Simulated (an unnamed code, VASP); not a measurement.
# Cross-check of W2C between VASP and the unnamed code, part 2 of 2

Aim: how closely do two programs agree when they are given the same cell, functional and k mesh? The cell is taken from a series of runs on this material, whose earlier steps may have relaxed, scaled, displaced or heated it; both programs get it as it stands.

VASP 6.6.1 and the unnamed code.

So far: Set-up; the unnamed code: zone-centre phonons, PBE.

### 3. VASP: zone-centre phonons, PBE

Level of this step: PBE; plane waves and PAW (C, W) (VASP).

The same cell, functional, mesh and smearing now go to VASP, with its own data sets.

Lines of VASP's logs that name or quote its potential files are left out.

Contents of INCAR:

```
SYSTEM = W2C
PREC = Accurate
ENCUT = 600
EDIFF = 1E-08
NELM = 120
ISMEAR = 1
SIGMA = 0.2
LREAL = .FALSE.
ALGO = Normal
GGA = PE
NBANDS = 14
LASPH = .TRUE.
LORBIT = 11
LWAVE = .FALSE.
LCHARG = .FALSE.
ISIF = 2
LDIPOL = .TRUE.
IDIPOL = 3
DIPOL = 0.5 0.5 0.35
LVHAR = .TRUE.
IBRION = 8
GGA_COMPAT = .FALSE.
NELMDL = -8
KPAR = 2
```

Contents of POSCAR:

```
W2C
1.0
    2.9601461733      0.0000000000      0.0000000000
   -1.4800730866      2.5635617850      0.0000000000
    0.0000000000      0.0000000000     28.6000000000
C W
1 2
Direct
    0.0000000000      0.0000000000      0.3496503497
    0.3333333333      0.6666666667      0.3926117349
    0.6666666667      0.3333333333      0.3066889645
```

Contents of KPOINTS:

```
Automatic mesh
0
Gamma
18 18 1
0 0 0
```

PAW data sets: C and W (PBE family, release 64).

Run with:

```console
$ mpirun -np 2 vasp_std
```

Numbers of over 12 decimals in the logs are rounded to 6 here.

The program printed:

```text
[banner, memory and clock lines left out]
running    2 mpi-ranks, on    1 nodes
 distrk:  each k-point on    1 cores,    2 groups
 distr:  one band on    1 cores,    1 groups

 POSCAR found type information on POSCAR C W
 POSCAR found :  2 types and       3 ions
 LDA part: xc-table for (Slater+PW92), standard interpolation
 POSCAR, INCAR and KPOINTS ok, starting setup
 FFT: planning ... GRIDC
 FFT: planning ... GRID_SOFT
 FFT: planning ... GRID
 WAVECAR not read
 entering main loop
       N       E                     dE             d eps       ncg     rms          rms(c)
DAV:   1     0.106539932988E+03    0.10654E+03   -0.55452E+03  1036   0.916E+02
DAV:   2    -0.227503258960E+02   -0.12929E+03   -0.12328E+03  1818   0.176E+02
DAV:   3    -0.362960773413E+02   -0.13546E+02   -0.13198E+02  1426   0.678E+01
DAV:   4    -0.367687763179E+02   -0.47270E+00   -0.46742E+00  1514   0.148E+01
DAV:   5    -0.367824987876E+02   -0.13722E-01   -0.13690E-01  1464   0.211E+00
DAV:   6    -0.367829973608E+02   -0.49857E-03   -0.49848E-03  1612   0.346E-01
DAV:   7    -0.367830065588E+02   -0.91980E-05   -0.91979E-05  1488   0.356E-02
DAV:   8    -0.367830066720E+02   -0.11324E-06   -0.11303E-06  1616   0.375E-03    0.371E+01
DAV:   9    -0.323224715113E+02    0.44605E+01   -0.19701E+01  1288   0.263E+01    0.133E+01
DAV:  10    -0.321199668391E+02    0.20250E+00   -0.16717E+00  1198   0.958E+00    0.593E+00
DAV:  11    -0.320864094241E+02    0.33557E-01   -0.18603E-01  1438   0.292E+00    0.588E-01
DAV:  12    -0.320798397148E+02    0.65697E-02   -0.23537E-02  1408   0.929E-01    0.204E-01
DAV:  13    -0.320791377825E+02    0.70193E-03   -0.40125E-03  1468   0.419E-01    0.109E-01
DAV:  14    -0.320790855270E+02    0.52256E-04   -0.17192E-04  1438   0.103E-01    0.568E-02
[...]
DAV:  21    -0.320793132540E+02   -0.91358E-05   -0.43157E-07  1372   0.212E-03    0.370E-04
DAV:  22    -0.320793172142E+02   -0.39602E-05   -0.87242E-08  1300   0.746E-04    0.973E-04
DAV:  23    -0.320793210512E+02   -0.38370E-05   -0.10632E-07  1136   0.721E-04    0.107E-04
DAV:  24    -0.320793224581E+02   -0.14069E-05   -0.44355E-08  1148   0.454E-04    0.103E-04
DAV:  25    -0.320793227337E+02   -0.27559E-06   -0.32637E-09  1046   0.210E-04    0.129E-04
DAV:  26    -0.320793228581E+02   -0.12444E-06   -0.17910E-09   966   0.137E-04    0.301E-05
DAV:  27    -0.320793229052E+02   -0.47118E-07   -0.11080E-09   984   0.922E-05    0.111E-05
DAV:  28    -0.320793229119E+02   -0.66523E-08   -0.11393E-10   914   0.439E-05
   1 F= -.32079323E+02 E0= -.32080065E+02  d E =0.222570E-02
 Linear response reoptimize wavefunctions to high precision
DAV:   1    -0.320793229139E+02   -0.19793E-08   -0.34241E-11   926   0.255E-05
DAV:   2    -0.320793229138E+02    0.20009E-10    0.14832E-11   890   0.116E-05
 Linear response DOF=           4
 Linear response progress:
  Degree of freedom:   1/  4
       N       E                     dE             d eps       ncg     rms          rms(c)
RMM:   1    -0.117688323924E+00   -0.11769E+00    0.11117E-01  6294   0.211E+00
RMM:   2    -0.117917880998E+00   -0.22956E-03   -0.51115E-03  4073   0.566E-01    0.278E-01
RMM:   3    -0.118249407237E+00   -0.33153E-03   -0.85117E-04  4055   0.180E-01    0.151E-01
RMM:   4    -0.119285153737E+00   -0.10357E-02   -0.77209E-04  3956   0.155E-01    0.219E-02
RMM:   5    -0.119115820802E+00    0.16933E-03   -0.38799E-05  4173   0.418E-02    0.280E-03
RMM:   6    -0.119134303726E+00   -0.18483E-04   -0.27604E-06  4620   0.814E-03    0.124E-03
RMM:   7    -0.119118782887E+00    0.15521E-04    0.22077E-07  4237   0.309E-03    0.443E-04
RMM:   8    -0.119124999612E+00   -0.62167E-05   -0.55405E-08  4366   0.112E-03    0.929E-05
RMM:   9    -0.119124258661E+00    0.74095E-06    0.63518E-08  4624   0.352E-04    0.159E-05
RMM:  10    -0.119124436240E+00   -0.17758E-06   -0.47631E-09  4825   0.124E-04    0.763E-06
RMM:  11    -0.119124411789E+00    0.24451E-07   -0.14440E-08  4680   0.649E-05    0.338E-06
RMM:  12    -0.119124423069E+00   -0.11281E-07   -0.94804E-09  4804   0.453E-05    0.118E-06
RMM:  13    -0.119124421288E+00    0.17809E-08   -0.33108E-09  4286   0.396E-05    0.473E-07
 first order change of Fermi-energy   0.17048E-02
 force on displaced ion       1 direction 1 : -18.162   0.000   0.000
 Linear response progress:
  Degree of freedom:   2/  4
       N       E                     dE             d eps       ncg     rms          rms(c)
RMM:   1    -0.150693645987E+00   -0.15069E+00    0.12028E-02  2697   0.218E+00
RMM:   2    -0.147504674579E+00    0.31890E-02   -0.54655E-03  1680   0.573E-01    0.686E-01
RMM:   3    -0.168791834663E+00   -0.21287E-01   -0.41301E-02  2088   0.827E-01    0.707E-01
[... 3 lines left out ...]
RMM:   7    -0.140791967934E+00    0.22838E-04   -0.10362E-05  1718   0.171E-02    0.402E-03
RMM:   8    -0.140777845846E+00    0.14122E-04   -0.18972E-06  1705   0.680E-03    0.166E-03
RMM:   9    -0.140785503227E+00   -0.76574E-05    0.37349E-07  1839   0.193E-03    0.108E-03
RMM:  10    -0.140804403359E+00   -0.18900E-04   -0.10499E-06  1743   0.321E-03    0.474E-04
RMM:  11    -0.140804607217E+00   -0.20386E-06    0.15036E-07  1845   0.903E-04    0.253E-04
RMM:  12    -0.140801878356E+00    0.27289E-05   -0.74840E-07  1916   0.137E-03    0.179E-04
RMM:  13    -0.140800846626E+00    0.10317E-05    0.33342E-08  1862   0.475E-04    0.112E-04
RMM:  14    -0.140799661123E+00    0.11855E-05    0.43810E-07  1924   0.427E-04    0.365E-05
RMM:  15    -0.140798696074E+00    0.96505E-06    0.16803E-07  1885   0.230E-04    0.167E-05
RMM:  16    -0.140798405775E+00    0.29030E-06    0.26714E-07  1877   0.136E-04    0.135E-05
RMM:  17    -0.140798419356E+00   -0.13581E-07    0.47430E-08  1927   0.634E-05    0.620E-06
RMM:  18    -0.140798507937E+00   -0.88581E-07    0.75597E-08  1839   0.501E-05    0.117E-05
RMM:  19    -0.140798598078E+00   -0.90141E-07    0.97309E-08  1787   0.371E-05    0.390E-06
RMM:  20    -0.140798764159E+00   -0.16608E-06    0.94624E-08  1736   0.349E-05    0.186E-06
RMM:  21    -0.140798819596E+00   -0.55436E-07    0.88542E-08  1799   0.265E-05    0.132E-06
RMM:  22    -0.140798848474E+00   -0.28878E-07    0.88793E-08  1684   0.249E-05    0.430E-07
RMM:  23    -0.140798857235E+00   -0.87611E-08    0.94271E-08  1386   0.237E-05    0.128E-07
 first order change of Fermi-energy  -0.28302E-01
 force on displaced ion       1 direction 3 :  -0.000   0.000 -17.003
 Linear response progress:
  Degree of freedom:   3/  4
       N       E                     dE             d eps       ncg     rms          rms(c)
RMM:   1    -0.111156321956E+00   -0.11116E+00   -0.98940E-02  8216   0.194E+00
RMM:   2    -0.108980280702E+00    0.21760E-02   -0.36245E-03  7042   0.381E-01    0.211E-01
RMM:   3    -0.108095060375E+00    0.88522E-03   -0.51533E-04  7483   0.126E-01    0.127E-01
RMM:   4    -0.107620534660E+00    0.47453E-03   -0.52950E-04  7331   0.139E-01    0.170E-02
RMM:   5    -0.107650233603E+00   -0.29699E-04   -0.13872E-05  8211   0.202E-02    0.359E-03
RMM:   6    -0.107653952391E+00   -0.37188E-05   -0.12480E-06  8014   0.530E-03    0.231E-03
RMM:   7    -0.107653706285E+00    0.24611E-06   -0.91526E-07  8091   0.237E-03    0.788E-04
RMM:   8    -0.107651636844E+00    0.20694E-05   -0.55055E-07  8164   0.859E-04    0.170E-04
RMM:   9    -0.107650904511E+00    0.73233E-06   -0.89134E-08  8590   0.326E-04    0.483E-05
RMM:  10    -0.107650829385E+00    0.75126E-07   -0.20164E-08  8265   0.158E-04    0.189E-05
RMM:  11    -0.107650842743E+00   -0.13358E-07    0.86687E-09  8969   0.857E-05    0.808E-06
RMM:  12    -0.107650848588E+00   -0.58456E-08   -0.73715E-09  8235   0.696E-05    0.211E-06
 first order change of Fermi-energy   0.24931E-03
 force on displaced ion       2 direction 1 :  -8.711   0.001  -0.000
 Linear response progress:
  Degree of freedom:   4/  4
       N       E                     dE             d eps       ncg     rms          rms(c)
RMM:   1    -0.174317193176E+00   -0.17432E+00   -0.41603E-02  2689   0.252E+00
RMM:   2    -0.167057337762E+00    0.72599E-02   -0.98767E-03  1675   0.819E-01    0.687E-01
RMM:   3    -0.235884705974E+00   -0.68827E-01   -0.12311E-01  2218   0.144E+00    0.141E+00
RMM:   4    -0.147245606665E+00    0.88639E-01   -0.43439E-02  1923   0.920E-01    0.315E-01
RMM:   5    -0.147349913840E+00   -0.10431E-03   -0.23365E-03  1813   0.229E-01    0.949E-02
RMM:   6    -0.147568490109E+00   -0.21858E-03   -0.93990E-05  1671   0.589E-02    0.208E-02
RMM:   7    -0.147636170158E+00   -0.67680E-04   -0.13230E-05  1764   0.200E-02    0.646E-03
RMM:   8    -0.147690730947E+00   -0.54561E-04   -0.42274E-06  1761   0.900E-03    0.379E-03
RMM:   9    -0.147716609645E+00   -0.25879E-04   -0.13952E-06  1777   0.392E-03    0.166E-03
RMM:  10    -0.147750055200E+00   -0.33446E-04   -0.17543E-06  1792   0.333E-03    0.759E-04
RMM:  11    -0.147759135582E+00   -0.90804E-05   -0.15885E-06  1910   0.216E-03    0.483E-04
RMM:  12    -0.147764769956E+00   -0.56344E-05   -0.11256E-06  1907   0.172E-03    0.262E-04
RMM:  13    -0.147760179072E+00    0.45909E-05   -0.12065E-06  1948   0.118E-03    0.127E-04
RMM:  14    -0.147758438725E+00    0.17403E-05   -0.38484E-07  1915   0.480E-04    0.868E-05
RMM:  15    -0.147756858637E+00    0.15801E-05   -0.41556E-07  1900   0.441E-04    0.285E-05
RMM:  16    -0.147756308916E+00    0.54972E-06   -0.10450E-07  1889   0.206E-04    0.134E-05
RMM:  17    -0.147756399796E+00   -0.90880E-07   -0.10907E-07  1889   0.128E-04    0.108E-05
RMM:  18    -0.147756592577E+00   -0.19278E-06   -0.70987E-08  1873   0.929E-05    0.710E-06
RMM:  19    -0.147756894705E+00   -0.30213E-06   -0.28097E-08  1865   0.844E-05    0.839E-06
RMM:  20    -0.147757249010E+00   -0.35431E-06   -0.11840E-08  1870   0.720E-05    0.428E-06
RMM:  21    -0.147757468974E+00   -0.21996E-06   -0.91845E-09  1844   0.647E-05    0.174E-06
RMM:  22    -0.147757549887E+00   -0.80913E-07   -0.71067E-09  1770   0.601E-05    0.115E-06
RMM:  23    -0.147757559439E+00   -0.95517E-08   -0.11106E-08  1628   0.571E-05    0.265E-07
 first order change of Fermi-energy  -0.70825E+00
 force on displaced ion       2 direction 3 :   0.000  -0.000 -14.645
 Linear response finished
```

Hardware: 2 MPI ranks of Intel Xeon Platinum 8259CL at 2.50GHz (Skylake/Cascade Lake), shared host.

From OUTCAR (step 3):

```text
ion  position               nearest neighbor table
   1  0.000  0.000  0.350-   2 2.10   3 2.10   2 2.10   3 2.10   3 2.10   2 2.10
   2  0.333  0.667  0.393-   1 2.10   1 2.10   1 2.10   3 2.99   3 2.99   3 2.99
   3  0.667  0.333  0.307-   1 2.10   1 2.10   1 2.10   2 2.99   2 2.99   2 2.99

  LATTYP: Found a hexagonal cell.
 ALAT       =     2.9601461733
 C/A-ratio  =     9.6616850404

 Subroutine GETGRP returns: Found 12 space group operations
 (whereof  6 operations were pure point group operations)

The static configuration has the point symmetry C_3v.
 The point group associated with its full space group is D_3d.

 Found     37 irreducible k-points:

   k-points           NKPTS =     37   k-points in BZ     NKDIM =     37   number of bands    NBANDS=     14

   dimension x,y,z NGX =    24 NGY =   24 NGZ =  240
   dimension x,y,z NGXF=    48 NGYF=   48 NGZF=  480

   ENCUT  =  600.0 eV  44.10 Ry    6.64 a.u.   5.91  5.91 57.12*2*pi/ulx,y,z

   NELECT =      16.0000    total number of electrons

 k-points in reciprocal lattice and weights: Automatic mesh
   0.00000000  0.00000000  0.00000000       0.003
   0.05555556  0.00000000  0.00000000       0.019
   0.11111111  0.00000000  0.00000000       0.019
   0.16666667  0.00000000  0.00000000       0.019
   0.22222222  0.00000000  0.00000000       0.019
   0.27777778  0.00000000  0.00000000       0.019
   0.33333333  0.00000000  0.00000000       0.019
   0.38888889  0.00000000  0.00000000       0.019
   0.44444444  0.00000000  0.00000000       0.019
[...]
0.33333333  0.27777778  0.00000000       0.037
   0.33333333  0.33333333  0.00000000       0.006

 dipolmoment           0.000000      0.000000      0.000000 electrons x Angstroem

 average (electrostatic) potential at core
       1 -58.6824       2 -48.9841       3 -48.9841

  Total       -1.3408959     -1.3408959     -0.1276839     -0.0000000      0.0000000      0.0000000
  in kB       -9.8988025     -9.8988025     -0.9425918     -0.0000000      0.0000000      0.0000000
  external PRESSURE =      -6.9133989 kB  Pullay stress =       0.0000000 kB

  energy-cutoff  :      600.00
  volume of cell :      217.03
      direct lattice vectors                 reciprocal lattice vectors
     2.960146173  0.000000000  0.000000000     0.337821155  0.195041135  0.000000000
    -1.480073087  2.563561785  0.000000000     0.000000000  0.390082270  0.000000000
     0.000000000  0.000000000 28.600000000     0.000000000  0.000000000  0.034965035

 POSITION                                       TOTAL-FORCE (eV/Angst)
 -----------------------------------------------------------------------------------
      0.00000      0.00000     10.00000         0.000000     -0.000000      0.000000
     -0.00000      1.70904     11.22870         0.000000     -0.000000     -0.042717
      1.48007      0.85452      8.77130        -0.000000      0.000000      0.042717
 -----------------------------------------------------------------------------------
    total drift:                                0.000000     -0.000000      0.000013

 Eigenvectors and eigenvalues of the dynamical matrix
 ----------------------------------------------------

   1 f  =   19.535527 THz   122.745338 2PiTHz  651.635047 cm-1    80.792413 meV
             X         Y         Z           dx          dy          dz
      0.000000  0.000000 10.000000     0.646482    0.741911   -0.000000
     -0.000000  1.709041 11.228696    -0.082615   -0.094810    0.000000
      1.480073  0.854521  8.771304    -0.082615   -0.094810    0.000000

   2 f  =   19.535527 THz   122.745338 2PiTHz  651.635047 cm-1    80.792413 meV
             X         Y         Z           dx          dy          dz
      0.000000  0.000000 10.000000    -0.741911    0.646482   -0.000000
     -0.000000  1.709041 11.228696     0.094810   -0.082615    0.000000
      1.480073  0.854521  8.771304     0.094810   -0.082615    0.000000

   3 f  =   19.233920 THz   120.850284 2PiTHz  641.574516 cm-1    79.545066 meV
             X         Y         Z           dx          dy          dz
      0.000000  0.000000 10.000000    -0.000000    0.000000    0.967268
     -0.000000  1.709041 11.228696     0.000000   -0.000000   -0.179433
      1.480073  0.854521  8.771304    -0.000000    0.000000   -0.179433

   4 f  =    4.149128 THz    26.069739 2PiTHz  138.400004 cm-1    17.159406 meV
             X         Y         Z           dx          dy          dz
      0.000000  0.000000 10.000000    -0.000000    0.000000   -0.000000
     -0.000000  1.709041 11.228696     0.000000   -0.000000   -0.707107
      1.480073  0.854521  8.771304    -0.000000    0.000000    0.707107

   5 f  =    3.329970 THz    20.922821 2PiTHz  111.075858 cm-1    13.771645 meV
             X         Y         Z           dx          dy          dz
      0.000000  0.000000 10.000000     0.000000    0.000000    0.000000
     -0.000000  1.709041 11.228696    -0.464577   -0.533074    0.000000
      1.480073  0.854521  8.771304     0.464577    0.533074    0.000000

   6 f  =    3.329970 THz    20.922821 2PiTHz  111.075858 cm-1    13.771645 meV
             X         Y         Z           dx          dy          dz
      0.000000  0.000000 10.000000    -0.000000    0.000000    0.000000
     -0.000000  1.709041 11.228696     0.533074   -0.464577    0.000000
      1.480073  0.854521  8.771304    -0.533074    0.464577   -0.000000

   7 f/i=    0.000195 THz     0.001223 2PiTHz    0.006494 cm-1     0.000805 meV
             X         Y         Z           dx          dy          dz
      0.000000  0.000000 10.000000     0.058798    0.167843    0.000000
     -0.000000  1.709041 11.228696     0.230056    0.656704    0.000000
      1.480073  0.854521  8.771304     0.230056    0.656704    0.000000

   8 f/i=    0.000195 THz     0.001223 2PiTHz    0.006494 cm-1     0.000805 meV
             X         Y         Z           dx          dy          dz
      0.000000  0.000000 10.000000    -0.167843    0.058798    0.000000
     -0.000000  1.709041 11.228696    -0.656704    0.230056    0.000000
      1.480073  0.854521  8.771304    -0.656704    0.230056    0.000000

   9 f/i=    1.498592 THz     9.415930 2PiTHz   49.987641 cm-1     6.197675 meV
             X         Y         Z           dx          dy          dz
      0.000000  0.000000 10.000000    -0.000000   -0.000000    0.253756
     -0.000000  1.709041 11.228696    -0.000000   -0.000000    0.683962
      1.480073  0.854521  8.771304    -0.000000   -0.000000    0.683962

 ELASTIC MODULI CONTR FROM IONIC RELAXATION (kBar)
 Direction    XX          YY          ZZ          XY          YZ          ZX
 --------------------------------------------------------------------------------
 XX        -771.0113   -712.6547   -462.3696     -0.0000     48.8375      0.0000
 YY        -712.6547   -771.0113   -462.3696     -0.0000    -48.8375     -0.0000
 ZZ        -462.3696   -462.3696   -288.1857     -0.0000      0.0000     -0.0000
 XY          -0.0000     -0.0000     -0.0000    -29.1783     -0.0000     67.5239
 YZ          48.8375    -48.8375      0.0000     -0.0000    -81.7423     -0.0000
 ZX           0.0000     -0.0000     -0.0000     67.5239     -0.0000   -156.2627
 --------------------------------------------------------------------------------

 vacuum level on the upper side and lower side of the slab         2.386         2.386
```

Energies printed during the response cycles are not total energies of the cell. The data set W keeps the semicore shell frozen, which is cheaper and a little less accurate.

### 4. Differences

Known differences besides the potentials themselves: the unnamed code cuts the interaction across the vacuum, VASP repeats the sheet with a dipole correction (LDIPOL); the data sets hold 32 valence electrons in the unnamed code (on its PAW soft_1 files) and 16 in VASP; the cutoff is 420 eV in the unnamed code and 600 eV in VASP. Total energies have different zeros and are not compared.

The two programs side by side:

```
                              quantity  unnamed  VASP  difference
frequency 1 of the sorted lists (cm⁻¹)     0.0  -50.0       +50.0
```

That frequency is where the two lists differ most. Here are all the zone-centre modes by rising frequency (cm⁻¹; imaginary ones negative). Three are rigid translations and should lie at zero:

| program | modes |
| --- | --- |
| unnamed code | 0.0, 0.0, 0.0, 109.7, 109.7, 136.3, 638.9, 638.9, 685.4 |
| VASP | -50.0, 0.0, 0.0, 111.1, 111.1, 138.4, 641.6, 651.6, 651.6 |

Not compared: the zone-centre modes one by one (VASP has an acoustic mode far from zero). Where the cell holds vacuum, a pressure given here is an average over it and none of the material.

### 5. Results

```
difference in frequency 1 of the sorted lists (zone-centre phonons, PBE) : 50 cm⁻¹
```

The difference in frequency 1 of the sorted lists is 50 cm⁻¹ (zone-centre phonons, PBE). The data sets hold unlike numbers of valence electrons (32 in the unnamed code and 16 in VASP), so part of the differences may come from the potentials. What causes the difference of the zone-centre phonons, PBE pair stays open here. Such differences can come from data sets, numerical settings and the points named under the comparisons, not from the functional's error against experiment.

### A fault in the set-up: the dipole correction in a response run

The input of VASP's phonon run in step 3 combines linear response (IBRION = 8) with the dipole correction (LDIPOL). VASP doesn't warn of that, but in this version the combination can spoil the modes that move atoms along the normal. The modes show it: a free slab can be moved in any direction at no cost, so three of them must be zero, yet only two lie within 10 cm⁻¹ of zero.

The rerun leaves the dipole correction out. Changes to INCAR:

```diff
-LDIPOL = .TRUE.
-IDIPOL = 3
-DIPOL = 0.5 0.5 0.35
-LVHAR = .TRUE.
-KPAR = 2
+KPAR = 4
```

KPAR shares the k points among the ranks. The runs side by side:

| run | LDIPOL |
| --- | --- |
| first run | on |
| rerun | off |
| finite displacements | on |

The modes in cm⁻¹, with imaginary ones negative and each column sorted, so that a row need not be the same vibration throughout:

| no. | first run | rerun | finite displacements | unnamed code, unchanged |
| --- | --- | --- | --- | --- |
| 1 | -50.0 | 0.0 | 0.0 | 0.0 |
| 2 | 0.0 | 0.0 | 0.0 | 0.0 |
| 3 | 0.0 | 0.0 | 0.0 | 0.0 |
| 4 | 111.1 | 111.1 | 111.0 | 109.7 |
| 5 | 111.1 | 111.1 | 111.0 | 109.7 |
| 6 | 138.4 | 138.4 | 139.1 | 136.3 |
| 7 | 641.6 | 651.6 | 651.6 | 638.9 |
| 8 | 651.6 | 651.6 | 651.6 | 638.9 |
| 9 | 651.6 | 699.4 | 699.5 | 685.4 |

Finite displacements (IBRION = 6) are an independent check, and do work with the dipole correction. Row by row, the rerun and that check differ by at most 0.8 cm⁻¹. Differences are taken before rounding. The first run was on 2 MPI ranks of Intel Xeon Platinum 8259CL at 2.50GHz (Skylake/Cascade Lake), shared host. The new runs used another build of VASP 6.6.1, on 4 MPI ranks of AMD EPYC (Zen 4) in a virtual machine, shared host.

Row by row, the first run and the rerun differ most at no. 1 (-50.0 against 0.0 cm⁻¹) and no. 9 (651.6 against 699.4 cm⁻¹). Row by row, the rerun and the unnamed code differ most at no. 9 (699.4 against 685.4 cm⁻¹). These values supersede the first ones. Other numbers and conclusions above still rest on the first settings, and may be off too.

[Lines on the potential files, build, host, timing and source positions are cut from VASP's logs without a mark.]

[Logs are printed without paths, hosts, clocks, repeated set-up lines and the standing remarks that a program may print on its own settings, such as how far it seeks lower states.]

[Hosts, paths, dates, database ids (printed as entryN), source tags and the programs' standing remarks are cut or masked in the printed files.]

[VASP runs that did not converge can be left out without a line of their own.]
